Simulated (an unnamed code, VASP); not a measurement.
# InSe in two plane-wave programs, part 2 of 2

Wanted: the spread between two codes on one cell, functional and k mesh. The cell is taken from a series of runs on this material, whose earlier steps may have relaxed, scaled, displaced or heated it; both programs get it as it stands.

VASP 6.6.1 and the unnamed code.

So far: The structure; VASP: zone-centre phonons, PBEsol.

### Step 2. VASP: zone-centre phonons, PBEsol (continued)

Level of this step: PBEsol; plane waves and PAW (In_d, Se) (VASP).

Numbers of over 12 decimals in the logs are rounded to 6 here.

Parts of OUTCAR (step 2):

```text
ion  position               nearest neighbor table
   1  0.333  0.667  0.363-   3 2.68   3 2.68   3 2.68   2 2.78
   2  0.333  0.667  0.282-   4 2.68   4 2.68   4 2.68   1 2.78
   3  0.667  0.333  0.398-   1 2.68   1 2.68   1 2.68
   4  0.667  0.333  0.247-   2 2.68   2 2.68   2 2.68

  LATTYP: Found a hexagonal cell.
 ALAT       =     4.1559295058
 C/A-ratio  =     8.2051343634

 Subroutine GETGRP returns: Found 12 space group operations
 (whereof  6 operations were pure point group operations)

The static configuration has the point symmetry C_3v.
 The point group associated with its full space group is D_3h.

 Found     12 irreducible k-points:

   k-points           NKPTS =     12   k-points in BZ     NKDIM =     12   number of bands    NBANDS=     25

   dimension x,y,z NGX =    30 NGY =   30 NGZ =  250
   dimension x,y,z NGXF=    60 NGYF=   60 NGZF=  500

   ENCUT  =  500.0 eV  36.75 Ry    6.06 a.u.   7.58  7.58 62.17*2*pi/ulx,y,z

   NELECT =      38.0000    total number of electrons

 k-points in reciprocal lattice and weights: Automatic mesh
   0.00000000  0.00000000  0.00000000       0.012
   0.11111111  0.00000000  0.00000000       0.074
   0.22222222  0.00000000  0.00000000       0.074
   0.33333333 -0.00000000  0.00000000       0.074
   0.44444444  0.00000000  0.00000000       0.074
   0.11111111  0.11111111  0.00000000       0.074
   0.22222222  0.11111111  0.00000000       0.148
   0.33333333  0.11111111  0.00000000       0.148
   0.44444444  0.11111111  0.00000000       0.074
   0.22222222  0.22222222  0.00000000       0.074
   0.33333333  0.22222222  0.00000000       0.148
   0.33333333  0.33333333  0.00000000       0.025

 dipolmoment           0.000000      0.000000      0.000000 electrons x Angstroem

 average (electrostatic) potential at core
       1-104.1312       2-104.1312       3 -61.1100       4 -61.1100

  Total       -2.1568395     -2.1568395      0.0193408      0.0000000      0.0000000      0.0000000
  in kB       -6.7749728     -6.7749728      0.0607525      0.0000000      0.0000000      0.0000000
  external PRESSURE =      -4.4963977 kB  Pullay stress =       0.0000000 kB

  energy-cutoff  :      500.00
  volume of cell :      510.06
      direct lattice vectors                 reciprocal lattice vectors
     4.155929506  0.000000000  0.000000000     0.240620058  0.138922055  0.000000000
    -2.077964753  3.599140528  0.000000000     0.000000000  0.277844111  0.000000000
     0.000000000  0.000000000 34.099960000     0.000000000  0.000000000  0.029325548

 POSITION                                       TOTAL-FORCE (eV/Angst)
 -----------------------------------------------------------------------------------
     -0.00000      2.39943     12.39146         0.000000      0.000000     -0.018608
     -0.00000      2.39943      9.60854         0.000000     -0.000000      0.018608
      2.07796      1.19971     13.58419        -0.000000     -0.000000      0.018083
      2.07796      1.19971      8.41581        -0.000000     -0.000000     -0.018083
 -----------------------------------------------------------------------------------
    total drift:                                0.000000      0.000000     -0.000030

 Eigenvectors and eigenvalues of the dynamical matrix
 ----------------------------------------------------

   1 f  =    6.324011 THz    39.734935 2PiTHz  210.946313 cm-1    26.153998 meV
             X         Y         Z           dx          dy          dz
     -0.000000  2.399427 12.391456     0.000000   -0.000000    0.608191
     -0.000000  2.399427  9.608544     0.000000   -0.000000   -0.608191
      2.077965  1.199714 13.584191    -0.000000   -0.000000   -0.360699
      2.077965  1.199714  8.415809    -0.000000    0.000000    0.360699

   2 f  =    5.616457 THz    35.289242 2PiTHz  187.344852 cm-1    23.227791 meV
             X         Y         Z           dx          dy          dz
     -0.000000  2.399427 12.391456     0.000000    0.000000    0.150995
     -0.000000  2.399427  9.608544     0.000000    0.000000    0.150995
      2.077965  1.199714 13.584191    -0.000000   -0.000000   -0.690797
      2.077965  1.199714  8.415809    -0.000000   -0.000000   -0.690797

   3 f  =    4.925183 THz    30.945839 2PiTHz  164.286431 cm-1    20.368912 meV
             X         Y         Z           dx          dy          dz
     -0.000000  2.399427 12.391456     0.000001   -0.450628    0.000000
     -0.000000  2.399427  9.608544     0.000001   -0.450628    0.000000
      2.077965  1.199714 13.584191    -0.000001    0.544917    0.000000
      2.077965  1.199714  8.415809    -0.000001    0.544917   -0.000000

   4 f  =    4.925183 THz    30.945839 2PiTHz  164.286431 cm-1    20.368912 meV
             X         Y         Z           dx          dy          dz
     -0.000000  2.399427 12.391456     0.450628    0.000001   -0.000000
     -0.000000  2.399427  9.608544     0.450628    0.000001   -0.000000
      2.077965  1.199714 13.584191    -0.544917   -0.000001   -0.000000
      2.077965  1.199714  8.415809    -0.544917   -0.000001    0.000000

   5 f  =    4.796790 THz    30.139119 2PiTHz  160.003682 cm-1    19.837919 meV
             X         Y         Z           dx          dy          dz
     -0.000000  2.399427 12.391456     0.000000    0.432187    0.000000
     -0.000000  2.399427  9.608544    -0.000000   -0.432187    0.000000
      2.077965  1.199714 13.584191    -0.000000   -0.559655    0.000000
      2.077965  1.199714  8.415809     0.000000    0.559655   -0.000000

   6 f  =    4.796790 THz    30.139119 2PiTHz  160.003682 cm-1    19.837919 meV
             X         Y         Z           dx          dy          dz
     -0.000000  2.399427 12.391456     0.432187   -0.000000    0.000000
     -0.000000  2.399427  9.608544    -0.432187    0.000000    0.000000
      2.077965  1.199714 13.584191    -0.559655    0.000000    0.000000
      2.077965  1.199714  8.415809     0.559655   -0.000000   -0.000000

   7 f  =    3.046341 THz    19.140727 2PiTHz  101.615011 cm-1    12.598650 meV
             X         Y         Z           dx          dy          dz
     -0.000000  2.399427 12.391456    -0.000000   -0.000000   -0.360699
     -0.000000  2.399427  9.608544    -0.000000   -0.000000    0.360699
      2.077965  1.199714 13.584191     0.000000    0.000000   -0.608191
      2.077965  1.199714  8.415809     0.000000    0.000000    0.608191

   8 f  =    1.047880 THz     6.584023 2PiTHz   34.953506 cm-1     4.333681 meV
             X         Y         Z           dx          dy          dz
     -0.000000  2.399427 12.391456     0.000005   -0.559655   -0.000000
     -0.000000  2.399427  9.608544    -0.000005    0.559655   -0.000000
      2.077965  1.199714 13.584191     0.000004   -0.432187    0.000000
      2.077965  1.199714  8.415809    -0.000004    0.432187    0.000000

   9 f  =    1.047880 THz     6.584023 2PiTHz   34.953506 cm-1     4.333681 meV
             X         Y         Z           dx          dy          dz
     -0.000000  2.399427 12.391456     0.559655    0.000005   -0.000000
     -0.000000  2.399427  9.608544    -0.559655   -0.000005   -0.000000
      2.077965  1.199714 13.584191     0.432187    0.000004   -0.000000
      2.077965  1.199714  8.415809    -0.432187   -0.000004   -0.000000

  10 f/i=    0.006727 THz     0.042267 2PiTHz    0.224390 cm-1     0.027821 meV
             X         Y         Z           dx          dy          dz
     -0.000000  2.399427 12.391456    -0.366301   -0.403434    0.000000
     -0.000000  2.399427  9.608544    -0.366301   -0.403434   -0.000000
      2.077965  1.199714 13.584191    -0.302918   -0.333626   -0.000000
      2.077965  1.199714  8.415809    -0.302918   -0.333626   -0.000000

  11 f/i=    0.006727 THz     0.042267 2PiTHz    0.224390 cm-1     0.027821 meV
             X         Y         Z           dx          dy          dz
     -0.000000  2.399427 12.391456     0.403434   -0.366301    0.000000
     -0.000000  2.399427  9.608544     0.403434   -0.366301    0.000000
      2.077965  1.199714 13.584191     0.333626   -0.302918   -0.000000
      2.077965  1.199714  8.415809     0.333626   -0.302918   -0.000000

  12 f/i=    2.903586 THz    18.243769 2PiTHz   96.853205 cm-1    12.008262 meV
             X         Y         Z           dx          dy          dz
     -0.000000  2.399427 12.391456    -0.000000    0.000000    0.690797
     -0.000000  2.399427  9.608544    -0.000000    0.000000    0.690797
      2.077965  1.199714 13.584191    -0.000000    0.000000    0.150995
      2.077965  1.199714  8.415809    -0.000000    0.000000    0.150995

 ELASTIC MODULI CONTR FROM IONIC RELAXATION (kBar)
 Direction    XX          YY          ZZ          XY          YZ          ZX
 --------------------------------------------------------------------------------
 XX        -104.3121    -73.1240   -131.7639      0.0000     -0.0000      0.0000
 YY         -73.1240   -104.3121   -131.7639     -0.0000     -0.0000      0.0000
 ZZ        -131.7639   -131.7639   -309.5169      0.0000     -0.0000      0.0000
 XY           0.0000     -0.0000      0.0000    -15.5941     -0.0000      0.0000
 YZ          -0.0000     -0.0000     -0.0000     -0.0000    -61.9947      0.0000
 ZX           0.0000      0.0000      0.0000      0.0000      0.0000    -75.5710
 --------------------------------------------------------------------------------

 vacuum level on the upper side and lower side of the slab         2.129         2.129
```

The gap is read on the k-mesh alone, so it is an upper bound where the band edges lie off the mesh. Energies printed during the response cycles are not total energies of the cell. The PAW data sets were made with PBE, which is usual practice but a small mismatch for other functionals.

### Step 3. The unnamed code: zone-centre phonons, PBEsol

The unnamed code runs on its PAW soft_1 files.

The same cell, functional and mesh now go to the unnamed code, which takes its cutoff from its data sets.

input.yaml reads:

```yaml
crystal:
  lattice:
    - [4.1559295058, 0.0, 0.0]
    - [-2.0779647529, 3.5991405284, 0.0]
    - [0.0, 0.0, 34.09996]
  atoms:
    - { symbol: In, position: [0.3333333333, 0.6666666667, 0.3633862283] }
    - { symbol: In, position: [0.3333333333, 0.6666666667, 0.2817758188] }
    - { symbol: Se, position: [0.6666666667, 0.3333333333, 0.3983638486] }
    - { symbol: Se, position: [0.6666666667, 0.3333333333, 0.2467981985] }
  periodic: [true, true, false]
kpoints:
  mp_grid: { grid: [9, 9, 1] }
hamiltonian:
  xc: pbesol
  pseudopotentials: { kind: paw, paw: { folder: soft_1 }, xc_functional: pbe }
scf:
  occupations: { method: fixed }
output:
  eigenvalues: true
phonons:
  method: dfpt
```

Started as:

```console
dft run input.yaml --threads 4 --pin off --max-ram 16384MiB --backend cpu --events-out ev --progress --plain --runs-dir out
```

Log:

```text
Warning: crystal.symmetry: narrowed to the stabiliser of the run's FFT grids — unitary ops 12 → 6. A phonons.method: dfpt run fills in the rows of the dynamical matrix that it does not solve by its symmetry operations, which is exact only for operations that map its FFT grids onto themselves: filled in by any other, the frequencies could depend on the order in which like atoms are typed, or, by more than the grids' own error, on where the crystal sits among the grids' points. Excluded: 6 operations. The run can therefore solve more perturbations, solve them on more k-points, or both, and cost more. [rest of the remark cut]
Engine: dft, aarch64-unknown-linux-gnu
Pseudopotentials: kind: paw
Pseudopotential: In, paw, valence charge 13, recommended cutoff 420 eV (normal), soft_1/In.paw
Pseudopotential: Se, paw, valence charge 16, recommended cutoff 420 eV (normal), soft_1/Se.paw
Functional definition: PBEsol
  exchange = pbesol_x
  correlation = pbesol_c
Crystal: 4 atoms, lattice volume = 510.060 Å³
Basis set: ecut = 420 eV, 9839 PW (Γ), exchange–correlation on 60×60×480 points (8 copies of the dense FFT grid, shifted against one another)
Bands: 35, of which v1, the nominal top of the filled ones, is band 29 counted from 1 (28 counted from 0)
Symmetry: 12 space group operations
k-points: 25 of 81 (irreducible under 2 space group operations, time reversal used)
Non-local potential: In, projectors of the file, l = 0: 2, l = 1: 2, l = 2: 2, l = 3: 1
Non-local potential: Se, projectors of the file, l = 0: 2, l = 1: 2, l = 2: 3, l = 3: 1
PAW form: soft (Blöchl's): semilocal exchange-correlation on the pseudo side does not see the compensation charge
PAW frozen core: In, regenerated for the run's functional, and the local potential with it (the file was generated under x = pbe(κ = 0.804, μ = 0.219515), c = pbe(β = 0.066725))
PAW frozen core: Se, regenerated for the run's functional, and the local potential with it (the file was generated under x = pbe(κ = 0.804, μ = 0.219515), c = pbe(β = 0.066725))
PAW one-centre angular grid: In, 590 points (default); XC on 64 Gauss nodes
PAW one-centre angular grid: Se, 590 points (default); XC on 64 Gauss nodes
Initial density: superposition of atomic densities (neutral atoms: chi_scale 0, normalization atom)
Initial wavefunctions: pseudopotential atomic-orbital guess
Functional: x = pbesol(κ = 0.804, μ = 0.123457), c = pbesol(β = 0.046)
iter 1 solved again at ethr=3.09e-3 eV; its pass at ethr=3.10e-3 eV (dr2=1.79e0 eV) is discarded
SCF iter   1: F=—  HF=-21901.666022 eV  |F-HF|=—  |Δ(HF+E_count)|=         —  Δρ=1.38e-2  dr2=1.81e0  ethr=3.09e-3  ⟨swp⟩=1.0  Hψ=4634  notcnv=0  defer=87
preconditioner: auto → Resta (q_TF=auto, 1.899 Å⁻¹)  ε∞=1.6  [insulator: Δε(μ)=1.177 eV  Ē_g=13.415 eV  n_scr=74 (ndim 8)  ℏωp=10.1 eV  f_vac=0.738  ε∞_Penn≈1.6  vacuum switching on, ρ_ref=1.3e-2 e/Å³]
SCF iter   2: F=—  HF=-21901.247893 eV  |F-HF|=—  |Δ(HF+E_count)|=   4.18e-1  Δρ=7.00e-3  dr2=4.81e-1  ethr=3.09e-3  ⟨swp⟩=4.1  Hψ=1704  notcnv=0  defer=98
SCF iter   3: F=—  HF=-21901.185266 eV  |F-HF|=—  |Δ(HF+E_count)|=   6.26e-2  Δρ=3.76e-3  dr2=1.28e-1  ethr=8.29e-4  ⟨swp⟩=4.3  Hψ=1744  notcnv=0  defer=100
SCF iter   4: F=—  HF=-21901.168812 eV  |F-HF|=—  |Δ(HF+E_count)|=   1.65e-2  Δρ=1.54e-3  dr2=1.31e-2  ethr=2.21e-4  ⟨swp⟩=3.7  Hψ=1417  notcnv=0  defer=100
SCF iter   5: F=—  HF=-21901.167554 eV  |F-HF|=—  |Δ(HF+E_count)|=   1.26e-3  Δρ=3.52e-4  dr2=6.20e-4  ethr=2.26e-5  ⟨swp⟩=2.4  Hψ=1221  notcnv=0  defer=100
SCF iter   6: F=—  HF=-21901.167742 eV  |F-HF|=—  |Δ(HF+E_count)|=   1.88e-4  Δρ=9.33e-5  dr2=3.54e-5  ethr=1.07e-6  ⟨swp⟩=3.2  Hψ=1961  notcnv=0  defer=100
SCF iter   7: F=—  HF=-21901.167753 eV  |F-HF|=—  |Δ(HF+E_count)|=   1.08e-5  Δρ=2.84e-5  dr2=2.67e-6  ethr=6.11e-8  ⟨swp⟩=2.6  Hψ=1555  notcnv=0  defer=100
SCF iter   8: F=—  HF=-21901.167639 eV  |F-HF|=—  |Δ(HF+E_count)|=   1.14e-4  Δρ=6.34e-6  dr2=2.38e-7  ethr=4.60e-9  ⟨swp⟩=2.8  Hψ=1743  notcnv=0  defer=99
SCF iter   9: F=—  HF=-21901.167639 eV  |F-HF|=—  |Δ(HF+E_count)|=   1.20e-7  Δρ=2.55e-6  dr2=1.93e-8  ethr=4.10e-10  ⟨swp⟩=3.0  Hψ=1845  notcnv=0  defer=99
SCF iter  10: F=—  HF=-21901.167639 eV  |F-HF|=—  |Δ(HF+E_count)|=  1.38e-10  Δρ=4.73e-7  dr2=1.41e-9  ethr=3.33e-11  ⟨swp⟩=2.9  Hψ=1950  notcnv=0  defer=97
SCF iter  11: F=—  HF=-21901.167639 eV  |F-HF|=—  |Δ(HF+E_count)|=  5.31e-10  Δρ=1.33e-7  dr2=1.37e-10  ethr=2.44e-12  ⟨swp⟩=2.8  Hψ=1745  notcnv=0  defer=97
SCF iter  12: F=-21901.167639 eV  HF=-21901.167639 eV  |F-HF|=1.46e-11  |Δ(HF+E_count)|=  4.73e-11  Δρ=6.51e-8  dr2=8.30e-11  ethr=1.00e-12  ⟨swp⟩=24.9  Hψ=8069  notcnv=0
SCF 1 converged in 12 iterations: F = -21901.167639 eV  dr2 = 8.30e-11
  greatest PAW one-centre occupation: 1.000 electrons in one spin orbital (limit 2), on the Se atom at site 2 (counted from 0), in its partial waves of l = 2
DFPT response loops at Γ: preconditioner auto → none (the input reference at scf.mixing.eps_inf says where Resta's filter doesn't serve); β = 0.50; Broyden in place of MSR1
SCF converged after 12 iterations
Free energy (F): -21901.167639 eV
Harris-Foulkes:  -21901.167639 eV  (|F-HF|=1.46e-11)
Internal energy: -21901.167639 eV  (E = F + TS)
E sigma→0 (E₀):  -21901.167639 eV
Fermi energy:    -5.811739 eV
--- Per-component energies (eV) ---
  E_band       = -1637.727412
  E_kinetic    = 656.139437
  E_local      = -130780.464605  (includes V_loc(G=0)·N_el)
  E_nonlocal   = -48.159197
  E_hartree    = 64912.743787
  E_xc         = -450.504422
  E_vxc        = -357.178976  (∫ρ·V_xc dr)
  E_paw        = -12448.834287  (= ΣΔE_a)
  E_vpaw       = -933.549828  (= ΣTr[D̂ρ^β])
  E_aug_tail   = -0.000480  (compensation charges beyond the density's cutoff)
  E_ewald      = 56255.423419
  E_core_change = 2.488711  (= ΣΔE_core)
  E_smearing   = -0.000000  (= −TS)
  E_closure    = -0.000000  (closes the sum)
  Σ components = -21901.167639   (vs F -21901.167639, Δ=0.00e0)
--- Band table (eV; the first three rows and the last of 25) ---
  k-point 0: bands = [... 25 lower, -6.7530, -6.6631, -6.6631, -5.9066, -4.8435, -3.6256, -1.3883 (-1.3883°), -1.3883 (-1.3883°), ... 2 higher]
  k-point 1: bands = [... 25 lower, -7.1879, -6.8930, -6.7849, -5.8117, -4.2390, -3.1080, -1.8956, -1.2397 (-1.2397°), ... 2 higher]
  k-point 2: bands = [... 25 lower, -7.5962, -7.2101, -7.0649, -5.8820, -3.6013, -3.1600, -1.6524, -1.1036 (-1.1036°), ... 2 higher]
  k-point 24: bands = [... 25 lower, -8.2564, -8.0962, -7.3689, -6.3682, -3.0020, -2.9012, -1.9421, -0.8183, ... 2 higher]
  ° read free of the cell's end (the report's vacuum.weakly_bound_levels)
--- Phonons (Γ-DFPT): 8 representative perturbations + reference, on 25 of 81 k-points (Σ response iterations 31) ---
  ASR residual: 1.375e-4 → 0.000e0 eV/Å²; symmetrization residual: 4.039e-5 eV/Å²
  The last average, over the group as it would stand without the narrowing to the FFT grids, took up to 9.702e-6 eV/Å² of the zone centre's force constants
  ASR residual per site (eV/Å²): 4.40e-6 2.46e-5 1.37e-4 1.31e-4
  Γ frequencies (cm⁻¹): 0.00 0.00 0.00 36.09 36.09 101.51 159.78 159.78 164.09 164.09 180.08 210.78
  non-analytic LO–TO correction: not included (Born effective charges unavailable; polar crystals: no LO–TO splitting at Γ)
```

Run time: 2.3 min. Hardware: 4 threads of Arm Neoverse V1, shared host; peak memory 2 GiB.

### Step 4. Side by side

Known differences besides the potentials themselves: fixed occupations in the unnamed code, narrow Gaussian smearing in VASP; the unnamed code cuts the interaction across the vacuum, VASP repeats the sheet with a dipole correction (LDIPOL); the data sets hold 58 valence electrons in the unnamed code (on its PAW soft_1 files) and 38 in VASP; the cutoff is 420 eV in the unnamed code and 500 eV in VASP; the unnamed code makes its cores anew for this functional, VASP keeps those of its PBE data sets. Total energies have different zeros and are not compared.

Both answers:

| quantity | unnamed code | VASP | difference |
| --- | --- | --- | --- |
| frequency 1 of the sorted lists (cm⁻¹) | 0.0 | -96.9 | +96.9 |

That frequency is where the two lists differ most. Here are all the zone-centre modes by rising frequency (cm⁻¹; imaginary ones negative). Three are rigid translations and should lie at zero:

| program | modes |
| --- | --- |
| unnamed code | 0.0, 0.0, 0.0, 36.1, 36.1, 101.5, 159.8, 159.8, 164.1, 164.1, 180.1, 210.8 |
| VASP | -96.9, -0.2, -0.2, 35.0, 35.0, 101.6, 160.0, 160.0, 164.3, 164.3, 187.3, 210.9 |

Not compared: the zone-centre modes one by one (VASP has an acoustic mode far from zero). Where the cell holds vacuum, a pressure given here is an average over it and none of the material.

### Step 5. Results

```
difference in frequency 1 of the sorted lists (zone-centre phonons, PBEsol) : 97 cm⁻¹
```

**Reading.** The difference in frequency 1 of the sorted lists is 97 cm⁻¹ (zone-centre phonons, PBEsol). The data sets hold unlike numbers of valence electrons (58 in the unnamed code and 38 in VASP), so part of the differences may come from the potentials. What causes the difference of the zone-centre phonons, PBEsol pair stays open here. Such differences can come from data sets, numerical settings and the points named under the comparisons, not from the functional's error against experiment.

### A fault in the set-up: the dipole correction in a response run

The input of VASP's phonon run of InSe at PBEsol combines linear response (IBRION = 8) with the dipole correction (LDIPOL). VASP doesn't warn of that, but in this version the combination can spoil the modes that move atoms along the normal. The modes show it: a free slab can be moved in any direction at no cost, so three of them must be zero, yet only two lie within 10 cm⁻¹ of zero.

The rerun leaves the dipole correction out. Changes to INCAR:

```diff
-LDIPOL = .TRUE.
-IDIPOL = 3
-DIPOL = 0.5 0.5 0.323
-LVHAR = .TRUE.
-KPAR = 2
+KPAR = 4
```

KPAR shares the k points among the ranks. Before and after:

| run | LDIPOL |
| --- | --- |
| first run | on |
| rerun | off |
| finite displacements | on |

The modes in cm⁻¹, with imaginary ones negative and each column sorted, so that a row need not be the same vibration throughout:

| no. | first run | rerun | finite displacements | unnamed code, unchanged |
| --- | --- | --- | --- | --- |
| 1 | -96.9 | -0.2 | -0.1 | 0.0 |
| 2 | -0.2 | -0.2 | 0.0 | 0.0 |
| 3 | -0.2 | 0.0 | 0.0 | 0.0 |
| 4 | 35.0 | 35.0 | 35.7 | 36.1 |
| 5 | 35.0 | 35.0 | 35.7 | 36.1 |
| 6 | 101.6 | 101.5 | 101.7 | 101.5 |
| 7 | 160.0 | 160.0 | 160.1 | 159.8 |
| 8 | 160.0 | 160.0 | 160.1 | 159.8 |
| 9 | 164.3 | 164.3 | 164.4 | 164.1 |
| 10 | 164.3 | 164.3 | 164.4 | 164.1 |
| 11 | 187.3 | 179.9 | 180.4 | 180.1 |
| 12 | 210.9 | 211.0 | 211.1 | 210.8 |

Finite displacements (IBRION = 6) are an independent check, and do work with the dipole correction. Row by row, the rerun and that check differ by at most 0.8 cm⁻¹. Differences are taken before rounding. The first run was on 2 MPI ranks of Intel Xeon 6975P-C (Granite Rapids), shared host. The new runs used another build of VASP 6.6.1, on 4 MPI ranks of AMD EPYC (Zen 3) in a virtual machine, shared host.

Row by row, the first run and the rerun differ most at no. 1 (-96.9 against -0.2 cm⁻¹) and no. 11 (187.3 against 179.9 cm⁻¹). Row by row, the rerun and the unnamed code differ by at most 1.1 cm⁻¹. These values supersede the first ones. Other numbers and conclusions above still rest on the first settings, and may be off too.

[Lines on the potential files, build, host, timing and source positions are cut from VASP's logs without a mark.]

[Logs are printed without paths, hosts, clocks, repeated set-up lines and the standing remarks that a program may print on its own settings, such as how far it seeks lower states.]

[Hosts, paths, dates, database ids (printed as entryN), source tags and the programs' standing remarks are cut or masked in the printed files.]

[VASP runs that did not converge can be left out without a line of their own.]
